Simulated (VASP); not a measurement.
Ir: relaxation of cell and atoms with PBE

The system is Ir.

```
CELL_PARAMETERS angstrom
4.31125 0.00000 0.00000
-2.15563 3.73365 0.00000
0.00000 0.00000 4.75938
ATOMIC_POSITIONS crystal
Ir 0.00000 0.00000 0.25000
Ir 0.00000 0.00000 0.75000
Ir 0.33333 0.66667 0.75000
Ir 0.66667 0.33333 0.25000
```

| Quantity | Value |
| --- | --- |
| Program | VASP 6.6.1 |
| Task | relaxation of cell and atoms |
| Functional | PBE |
| Potentials or basis | VASP PAW PBE potentials, release 64 (Ir) |
| Cutoff | 600 eV |
| k mesh | 6 × 6 × 4 |
| Occupations | gaussian, width 0.1 eV |
| Spin | no spin polarisation |
| Dipole correction | no |
| Further INCAR settings | ALGO = Normal; EDIFF = 1e-06; IBRION = 2; EDIFFG = -0.04; NSW = 90; ISIF = 3 |

```json
{
  "Relaxed volume": "19.29 Å³/atom",
  "Relaxed cell": "a = 4.273 Å, b = 4.273 Å, c = 4.881 Å, α = 90.00°, β = 90.00°, γ = 120.00°",
  "Space group after relaxing (to 0.05 Å)": "P6_3/mmc (No. 194)",
  "Energy gained by relaxing": "10.9 meV/atom",
  "Ionic steps": "6",
  "Pressure after relaxing": "0.0 GPa"
}
```

Stress tensor (GPa, compression positive):
```
-0.01  0.00  0.00
 0.00 -0.01  0.00
 0.00  0.00  0.09
```

Step by step:
```
step  energy change (eV)  largest force (eV/Å)  pressure (GPa)  volume (Å³)
   1              0.0000                0.0000            0.47        76.61
   2             -0.0393                0.0000            0.42        77.18
   3             -0.0437                0.0000            0.35        77.04
   4             -0.0436                0.0000            0.34        77.03
   5             -0.0430                0.0000           -0.77        77.46
   6             -0.0438                0.0000            0.02        77.16
```

Final structure:
```
CELL_PARAMETERS angstrom
4.27251 0.00000 0.00000
-2.13625 3.70010 0.00000
0.00000 0.00000 4.88087
ATOMIC_POSITIONS crystal
Ir 0.00000 0.00000 0.25000
Ir 0.00000 0.00000 0.75000
Ir 0.33333 0.66667 0.75000
Ir 0.66667 0.33333 0.25000
```

Levels at points of the mesh, in eV from the Fermi level:
```tsv
k point	band 14	band 15	band 16	band 17	band 18	band 19	band 20	band 21	band 22
(0.00, 0.00, 0.00)	-2.16	-2.16	-1.35	-0.06	-0.06	0.06	0.35	0.35	0.53
(0.50, 0.00, 0.00)	-0.83	-0.77	0.08	0.25	0.41	0.51	0.93	1.55	1.91
(0.00, 0.00, 0.50)	-1.98	-1.98	-1.98	-0.89	-0.89	-0.50	-0.50	-0.50	-0.50
(0.50, 0.00, 0.50)	-1.70	-0.32	-0.32	-0.15	-0.15	0.01	0.01	0.43	0.43
```

It took 110 s on 1 thread of Intel(R) Xeon(R) Platinum 8488C (Sapphire Rapids) (shared host), peak memory 0.23 GiB.

Caveat: the bands computed are all filled at some k points, so no gap is given; spin-orbit coupling is left out, which moves the levels of the heavy elements.

A closer look at the VASP input:

The output of the VASP run above holds a warning:

```
Your highest band is occupied at some k-points! Unless you are
performing a calculation for an insulator or semiconductor, without
unoccupied bands, you have included TOO FEW BANDS!! Please increase
the parameter NBANDS in file INCAR to ensure that the highest band
is unoccupied at all k-points. It is always recommended to include
a few unoccupied bands to accelerate the convergence of
molecular-dynamics runs (even for insulators or semiconductors),
since the presence of unoccupied bands improves wavefunction
prediction and helps to suppress 'band-crossings'.
```

With 22 bands the highest one wasn't always empty. A run without an empty band can't tell whether further states should be occupied, and if they should, its results are off.

So the calculation was run again with this line in the INCAR, all else as before:

```
NBANDS = 31
```

The warning no longer appears.

|  | first run | second run |
| --- | --- | --- |
| relaxed volume per atom (Å³) | 19.29 | 19.29 |
| relaxed length of the first cell vector (Å) | 4.273 | 4.272 |
| relaxed length of the third cell vector (Å) | 4.881 | 4.881 |

Here the values hardly move, which could only be known by checking.

Both runs used VASP 6.6.1, the later one in a build with local bug fixes. The second took 134 s on one core of an Intel Xeon 6975P-C, on a shared host.

The run was launched with:

```sh
cat potpaw_PBE.64/Ir/POTCAR > POTCAR
mpirun -np 1 vasp_std > vasp.out
```
